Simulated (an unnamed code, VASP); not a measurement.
**MgO: VASP beside the unnamed code**

INCAR

```
ALGO     = Normal         # electronic algorithm
EDIFF    = 1E-6           # SCF threshold, eV
ENCUT    = 600            # plane-wave cutoff, eV
GGA_COMPAT= F            
ISIF     = 2              # what is computed and relaxed
ISMEAR   = 0              # smearing method
LASPH    = T              # aspherical terms in the spheres
LCHARG   = T              # write CHGCAR
LELF     = T              # ELF
LREAL    = F              # projectors in reciprocal space
LVHAR    = T            
LWAVE    = F              # write WAVECAR
NBANDS   = 24             # bands
NELM     = 120            # most SCF steps
PREC     = Accurate       # precision mode
SIGMA    = 0.05           # smearing width, eV
```

KPOINTS

```
k-points
0
Gamma
  6 6 6
```

Contents of POSCAR:

```
MgO
1.0
    3.4863778627      0.0000000000      0.0000000000
   -1.7431889314      3.0192917963      0.0000000000
    0.0000000000      0.0000000000      4.1780412200
Mg O
2 2
Direct
    0.6666666667      0.3333333333      0.7500000000
    0.3333333333      0.6666666667      0.2500000000
    0.6666666667      0.3333333333      0.2500000000
    0.3333333333      0.6666666667      0.7500000000
```

Input for the unnamed code:

```yaml
crystal:
  lattice:
    - [3.4863778627, 0.0, 0.0]
    - [-1.7431889314, 3.0192917963, 0.0]
    - [0.0, 0.0, 4.17804122]
  atoms:
    - { symbol: Mg, position: [0.6666666667, 0.3333333333, 0.75] }
    - { symbol: Mg, position: [0.3333333333, 0.6666666667, 0.25] }
    - { symbol: O, position: [0.6666666667, 0.3333333333, 0.25] }
    - { symbol: O, position: [0.3333333333, 0.6666666667, 0.75] }
basis:
  ecutwfc: 420
kpoints:
  mp_grid: { grid: [6, 6, 6] }
hamiltonian:
  xc: lda
scf:
  occupations: { method: gaussian, width: 0.05 }
output:
  forces: true
  stress: true
  eigenvalues: true
```

Alike in both runs: task single point; functional LDA; k mesh 6 × 6 × 6; occupations gaussian, width 0.05 eV; no spin polarisation.

|  | VASP | unnamed code |
| --- | --- | --- |
| version | VASP 6.6.1 | unnamed code |
| potentials or method | VASP PAW LDA potentials, release 64 (Mg_sv, O), cutoff 600 eV | scalar-relativistic, plane waves, PAW |
| valence electrons in the cell | 32 | 32 |

```csv
,VASP,unnamed code,unnamed code less VASP
gap on the k mesh at the Fermi level (eV),3.35,3.34,-0.008
least direct gap on the mesh (eV),3.35,3.34,-0.008
```

LDA's correlation is that of Perdew and Zunger in VASP and of Perdew and Wang (1992) in the unnamed code.

Noted on VASP's run: the cutoff is short for stress, so the pressure is rough.

A closer look at the VASP input:

A setting needs another look in the VASP run above. ENCUT = 600 eV leaves little margin over the default cutoff (ENMAX) of the Mg_sv potential. An incomplete basis shows most in the stress, where it acts as a false pressure (Pulay stress), and so also in a relaxed cell. The usual choice for stresses is about 1.3 times the largest ENMAX.

The run was repeated with this line in the INCAR, and nothing else changed:

```
ENCUT = 650
```

|  | first run | second run |
| --- | --- | --- |
| pressure (GPa) | -3.72 | -4.04 |
| gap on the k mesh (eV) | 3.35 | 3.35 |

With the change the pressure falls by 0.32 GPa. As far as this setting goes, the second run's values are the better ones. The other settings and the input cell are as before, and weren't tested.

Both runs used VASP 6.6.1, the later one in a build with local bug fixes that don't change this comparison.

Command lines:

- VASP: `mpirun -np 1 vasp_std > vasp.out`
- unnamed code: `dft run input.yaml --threads 1 --pin off --max-ram 2560MiB --backend cpu --events-out ev --progress --plain --runs-dir out`
